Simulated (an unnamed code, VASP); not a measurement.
# SnO2: VASP beside the unnamed code, part 3 of 3

Aim: how closely do two programs agree when they are given the same cell, functional and k mesh? The cell is taken from a series of runs on this material, whose earlier steps may have relaxed, scaled, displaced or heated it; both programs get it as it stands.

VASP 6.6.1 and the unnamed code.

So far: Set-up; VASP: zone-centre phonons, PBE, pair 1; the unnamed code: zone-centre phonons, PBE, pair 1; Differences; VASP: zone-centre phonons, PBE, pair 2; the unnamed code: zone-centre phonons, PBE, pair 2.

### Step 8. VASP: zone-centre phonons, PBE, pair 3

Level of this step: PBE; plane waves and PAW (Sn_d, O) (VASP).

Second derivatives magnify differences that forces hide, and they need a tight electronic threshold.

The input, INCAR:

```
SYSTEM = SnO2
PREC = Accurate
ENCUT = 600
EDIFF = 1E-08
NELM = 120
ISMEAR = 0
SIGMA = 0.01
LREAL = .FALSE.
ALGO = Normal
GGA = PE
NBANDS = 19
LORBIT = 11
LWAVE = .FALSE.
LCHARG = .FALSE.
ISIF = 2
LDIPOL = .TRUE.
IDIPOL = 3
DIPOL = 0.5 0.5 0.348
LVHAR = .TRUE.
IBRION = 8
LASPH = .TRUE.
GGA_COMPAT = .FALSE.
EFERMI = MIDGAP
NELMDL = -8
KPAR = 2
```

The input, POSCAR:

```
SnO2
1.0
    3.1634545417      0.0000000000      0.0000000000
   -1.5817272708      2.7396319968      0.0000000000
    0.0000000000      0.0000000000     28.7000000000
Sn O
1 2
Direct
    0.3333333333      0.6666666667      0.3484320557
    0.6666666666      0.3333333334      0.3911352142
    0.6666666666      0.3333333334      0.3057288971
```

The input, KPOINTS:

```
Automatic mesh
0
Gamma
12 12 1
0 0 0
```

PAW data sets: Sn_d and O (PBE family, release 64).

Launch:

```console
mpirun -np 2 vasp_std
```

Numbers of over 12 decimals in the logs are rounded to 6 here.

The program printed:

```text
[... set-up lines as in an earlier step ...]
 entering main loop
       N       E                     dE             d eps       ncg     rms          rms(c)
DAV:   1     0.248943044983E+03    0.24894E+03   -0.12245E+04   818   0.124E+03
DAV:   2     0.169559524787E+02   -0.23199E+03   -0.22443E+03  1020   0.283E+02
DAV:   3    -0.186192439100E+02   -0.35575E+02   -0.35233E+02   867   0.132E+02
DAV:   4    -0.197024240532E+02   -0.10832E+01   -0.10825E+01  1013   0.280E+01
[...]
DAV:  26    -0.166997927862E+02   -0.41548E-07   -0.27208E-10   762   0.157E-04    0.115E-05
DAV:  27    -0.166997928149E+02   -0.28700E-07    0.83356E-12   683   0.880E-05    0.590E-06
DAV:  28    -0.166997928229E+02   -0.79935E-08    0.87523E-11   687   0.617E-05
   1 F= -.16699793E+02 E0= -.16699793E+02  d E =-.231441-154
 Linear response reoptimize wavefunctions to high precision
DAV:   1    -0.166997928274E+02   -0.45225E-08    0.12396E-10   686   0.380E-05
DAV:   2    -0.166997928275E+02   -0.69122E-10    0.13148E-10   610   0.160E-05
 Linear response DOF=           4
 Linear response progress:
[...]
RMM:  17    -0.357835278755E+00   -0.96756E-09   -0.19859E-07  4025   0.236E-04    0.476E-07
RMM:  18    -0.357835278455E+00    0.29969E-09   -0.18865E-07  3969   0.235E-04    0.461E-07
RMM:  19    -0.357835278317E+00    0.13759E-09   -0.19783E-07  3922   0.235E-04    0.457E-07
 first order change of Fermi-energy  -0.90066E-04
 force on displaced ion       2 direction 1 :  -1.590   0.001  -0.001
 Linear response progress:
  Degree of freedom:   4/  4
       N       E                     dE             d eps       ncg     rms          rms(c)
RMM:   1    -0.406904869168E+00   -0.40690E+00    0.31763E-01  1638   0.424E+00
RMM:   2    -0.391436821059E+00    0.15468E-01   -0.21742E-02  1391   0.108E+00    0.431E-01
RMM:   3    -0.393791107563E+00   -0.23543E-02   -0.20215E-02  1341   0.790E-01    0.511E-01
RMM:   4    -0.389456581594E+00    0.43345E-02   -0.50303E-03  1291   0.426E-01    0.657E-02
[...]
RMM:  22    -0.390373395400E+00   -0.37954E-07   -0.15075E-07  1381   0.203E-04    0.287E-07
RMM:  23    -0.390373418525E+00   -0.23125E-07   -0.16768E-07  1324   0.201E-04    0.127E-07
RMM:  24    -0.390373426825E+00   -0.82999E-08   -0.17563E-07  1253   0.201E-04    0.655E-08
 first order change of Fermi-energy  -0.79730E+00
 force on displaced ion       2 direction 3 :   0.000  -0.000 -17.615
 Linear response finished
```

Parts of OUTCAR (step 8):

```text
  Total       -1.8709877     -1.8709877      0.0734991     -0.0000000      0.0000000      0.0000000
  in kB      -12.0516303    -12.0516303      0.4734315     -0.0000000      0.0000000      0.0000000
  external PRESSURE =      -7.8766097 kB  Pullay stress =       0.0000000 kB

 POSITION                                       TOTAL-FORCE (eV/Angst)
 -----------------------------------------------------------------------------------
     -0.00000      1.82642     10.00000         0.000000      0.000000      0.000000
      1.58173      0.91321     11.22558         0.000000      0.000000      0.061880
      1.58173      0.91321      8.77442        -0.000000      0.000000     -0.061880
 -----------------------------------------------------------------------------------
    total drift:                                0.000001     -0.000001     -0.000076

[... 2 further parts left out ...]
```

### Step 9. The unnamed code: zone-centre phonons, PBE, pair 3

The same cell, functional and mesh now go to the unnamed code, which takes its cutoff from its data sets.

The cell is taken from a series of runs on this material, whose earlier steps may have relaxed, scaled, displaced or heated it; both programs get it as it stands.

The input, input.yaml:

```yaml
crystal:
  lattice:
    - [3.1634545417, 0.0, 0.0]
    - [-1.5817272708, 2.7396319968, 0.0]
    - [0.0, 0.0, 28.7]
  atoms:
    - { symbol: Sn, position: [0.3333333333, 0.6666666667, 0.3484320557] }
    - { symbol: O, position: [0.6666666667, 0.3333333333, 0.3911352143] }
    - { symbol: O, position: [0.6666666667, 0.3333333333, 0.3057288972] }
  periodic: [true, true, false]
kpoints:
  mp_grid: { grid: [12, 12, 1] }
hamiltonian:
  xc: pbe
  pseudopotentials: { kind: paw, paw: { folder: soft_1 } }
scf:
  occupations: { method: fixed }
output:
  eigenvalues: true
phonons:
  method: dfpt
```

Launch:

```console
dft run input.yaml --threads 4 --pin off --max-ram 16384MiB --backend cpu --events-out ev --progress --plain --runs-dir out
```

The program printed:

```text
[...]
Crystal: 3 atoms, lattice volume = 248.734 Å³
Basis set: ecut = 420 eV, 4811 PW (Γ), exchange–correlation on 48×48×384 points (8 copies of the dense FFT grid, shifted against one another)
Bands: 17, of which v1, the nominal top of the filled ones, is band 13 counted from 1 (12 counted from 0)
Symmetry: 12 space group operations
[...]
k-point 2: bands = [... 9 lower, -10.1503, -10.0578, -9.2624, -8.7744, -6.7666, -1.9054, -0.4584, 0.1844]
  k-point 42: bands = [... 9 lower, -11.4901, -11.3559, -9.9013, -8.3740, -4.5921, -3.1868, 0.7591, 0.9930]
[...]
ASR residual: 2.985e-4 → 0.000e0 eV/Å²; symmetrization residual: 1.108e-5 eV/Å²
[...]
ASR residual per site (eV/Å²): 2.98e-4 5.46e-5 5.91e-5
  Γ frequencies (cm⁻¹): -147.59 -147.59 0.00 0.00 0.00 298.83 298.83 484.71 614.39
[...]
[key lines of the parts left out:]
SCF converged after 10 iterations
Free energy (F): -7157.112555 eV
Fermi energy:    -8.311360 eV
```

The job ended after 35 s (4 threads of Arm Neoverse V1, shared host; peak memory 0.98 GiB).

### Step 10. Side by side

Compared:

```csv
quantity,unnamed code,VASP,difference
frequency 3 of the sorted lists (cm⁻¹),0.0,-36.9,+36.9
```

That frequency is where the two lists differ most. Here are all the zone-centre modes by rising frequency (cm⁻¹; imaginary ones negative). Three are rigid translations and should lie at zero:

```csv
program,modes
unnamed code,"-147.6, -147.6, 0.0, 0.0, 0.0, 298.8, 298.8, 484.7, 614.4"
VASP,"-137.5, -137.5, -36.9, -0.2, -0.2, 304.2, 304.2, 510.7, 615.6"
```

Not compared: the zone-centre modes one by one (VASP has an acoustic mode far from zero). Where the cell holds vacuum, a pressure given here is an average over it and none of the material.

### Step 11. Results

```json
{"difference in frequency 3 of the sorted lists (zone-centre phonons, PBE, pair 1)": "37 cm⁻¹", "difference in frequency 3 of the sorted lists (zone-centre phonons, PBE, pair 2)": "37 cm⁻¹", "difference in frequency 3 of the sorted lists (zone-centre phonons, PBE, pair 3)": "37 cm⁻¹"}
```

**Reading.** The difference in frequency 3 of the sorted lists is 37 cm⁻¹ (zone-centre phonons, PBE, pair 1). What causes the difference of the zone-centre phonons, PBE, pair 1 pair stays open here. What causes the difference of the zone-centre phonons, PBE, pair 2 pair stays open here. What causes the difference of the zone-centre phonons, PBE, pair 3 pair stays open here. How closely two codes agree says nothing of how well the functional describes the real material.

### Correction: the dipole correction in a response run

Steps 2 and 5, named below, aren't in this part.

The input of VASP's phonon run in step 5 combines linear response (IBRION = 8) with the dipole correction (LDIPOL). VASP doesn't warn of that, but in this version the combination can spoil the modes that move atoms along the normal. The modes show it: a free slab can be moved in any direction at no cost, so three of them must be zero, yet only two lie within 10 cm⁻¹ of zero.

The rerun leaves the dipole correction out. Changes to INCAR:

```diff
-LDIPOL = .TRUE.
-IDIPOL = 3
-DIPOL = 0.5 0.5 0.348
-LVHAR = .TRUE.
-KPAR = 2
+KPAR = 8
```

KPAR shares the k points among the ranks. The runs of the test:

| run | LDIPOL |
| --- | --- |
| first run | on |
| rerun | off |
| finite displacements | on |

The modes in cm⁻¹, with imaginary ones negative and each column sorted, so that a row need not be the same vibration throughout:

| no. | first run | rerun | finite displacements |
| --- | --- | --- | --- |
| 1 | -145.2 | -145.1 | -148.1 |
| 2 | -92.5 | -92.5 | -96.0 |
| 3 | -37.2 | -0.1 | -0.1 |
| 4 | -0.1 | 0.0 | 0.0 |
| 5 | 0.0 | 0.3 | 0.1 |
| 6 | 302.9 | 302.9 | 303.0 |
| 7 | 317.9 | 317.9 | 317.9 |
| 8 | 517.9 | 490.7 | 493.2 |
| 9 | 617.0 | 616.3 | 616.2 |

Finite displacements (IBRION = 6) are an independent check, and do work with the dipole correction. Row by row, the rerun and that check differ by at most 3.5 cm⁻¹. The first run was on 2 MPI ranks of Intel Xeon 6975P-C (Granite Rapids), shared host. The new runs used another build of VASP 6.6.1, on 8 MPI ranks of AMD EPYC (Zen 4) in a virtual machine, shared host.

Other runs of this study shared this setting, and were rerun too (modes are numbered from the lowest):

| run | quantity | first | rerun |
| --- | --- | --- | --- |
| PBE phonon run, first cell vector 3.194 Å (step 2) | mode 3 (cm⁻¹) | -37.1 | -0.3 |
|  | mode 8 (cm⁻¹) | 517.9 | 490.6 |
| PBE phonon run, first cell vector 3.163 Å (step 8) | mode 3 (cm⁻¹) | -36.9 | -0.3 |
|  | mode 8 (cm⁻¹) | 510.7 | 483.6 |

Row by row, the first run and the rerun differ most at no. 3 (-37.2 against -0.1 cm⁻¹) and no. 8 (517.9 against 490.7 cm⁻¹). These values supersede the first ones. Other numbers and conclusions above still rest on the first settings, and may be off too.

[Lines on the potential files, build, host, timing and source positions are cut from VASP's logs without a mark.]

[Logs are printed without paths, hosts, clocks, repeated set-up lines and the standing remarks that a program may print on its own settings, such as how far it seeks lower states.]

[Hosts, paths, dates, database ids (printed as entryN), source tags and the programs' standing remarks are cut or masked in the printed files.]

[VASP runs that did not converge can be left out without a line of their own.]
